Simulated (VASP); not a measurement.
A run of VASP 6.6.1 is set up as follows.

Contents of INCAR:

```
  PREC = Accurate
  ENCUT = 600
  EDIFF = 1E-7
  ISMEAR = 0
  SIGMA = 0.1
  LREAL = F
  LASPH = T
  NELM = 100
  ALGO = Normal
  ISIF = 3
  LWAVE = F
  LCHARG = F
  GGA = PE
  IBRION = 2
  NSW = 100
  EDIFFG = -0.01
```

Contents of KPOINTS:

```
regular mesh
0
Gamma
  6 6 6
```

POSCAR

```
Te3As5
1.0
    5.8268798136      0.0000000000      0.0000000000
    0.0000000000      5.8268798136      0.0000000000
    0.0000000000      0.0000000000      5.8268798136
Te As
3 5
Direct
    0.5000000000      0.0000000000      0.0000000000
    0.0000000000      0.5000000000      0.0000000000
    0.0000000000      0.0000000000      0.5000000000
    0.0000000000      0.5000000000      0.5000000000
    0.5000000000      0.0000000000      0.5000000000
    0.5000000000      0.5000000000      0.0000000000
    0.0000000000      0.0000000000      0.0000000000
    0.5000000000      0.5000000000      0.5000000000
```

Potentials or basis: VASP PAW PBE potentials, release 64 (Te, As).

Run with:

```console
$ cat potpaw_PBE.64/Te/POTCAR potpaw_PBE.64/As/POTCAR > POTCAR
$ mpirun -np 1 vasp_std > vasp.out
```

Problem. Predict the space group after relaxing (to 0.05 Å).

Solution. Pm-3m (No. 221).

Problem. Predict the relaxed cell.

Solution. a = 5.833 Å, b = 5.833 Å, c = 5.833 Å, α = 90.00°, β = 90.00°, γ = 90.00°.

Step by step:
| step | energy change (eV) | largest force (eV/Å) | pressure (GPa) | volume (Å³) |
| --- | --- | --- | --- | --- |
| 1 | 0.0000 | 0.0000 | 0.23 | 197.84 |
| 2 | -0.0003 | 0.0000 | -0.11 | 198.85 |
| 3 | -0.0005 | 0.0000 | 0.01 | 198.50 |

Time and hardware: the PBE cell relaxation behind this (8 atoms in its input) needed 5.2 min on one MPI rank of Intel Xeon 6975P-C. The host was shared, so the time is rough.

Refining the calculation:

The output of the VASP run above holds a warning:

```
Your highest band is occupied at some k-points! Unless you are
performing a calculation for an insulator or semiconductor, without
unoccupied bands, you have included TOO FEW BANDS!! Please increase
the parameter NBANDS in file INCAR to ensure that the highest band
is unoccupied at all k-points. It is always recommended to include
a few unoccupied bands to accelerate the convergence of
molecular-dynamics runs (even for insulators or semiconductors),
since the presence of unoccupied bands improves wavefunction
prediction and helps to suppress 'band-crossings'.
```

With 26 bands the highest one wasn't always empty. A run without an empty band can't tell whether further states should be occupied, and if they should, its results are off.

So the calculation was run again with this line in the INCAR, all else as before:

```
NBANDS = 37
```

The warning no longer appears.

|  | first run | second run |
| --- | --- | --- |
| energy per atom, σ → 0 (eV) | -3.9575 | -3.9596 |
| relaxed volume per atom (Å³) | 24.81 | 24.83 |
| relaxed length of the first cell vector (Å) | 5.833 | 5.835 |

With the change the energy per atom falls by 0.0021 eV. As far as this setting goes, the second run's values are the better ones. The other settings and the input cell are as before, and weren't tested.

Both runs used VASP 6.6.1, the later one in a build with local bug fixes that don't change this comparison. The second took 267 s on one core of an Intel Xeon 6975P-C, on a shared host.
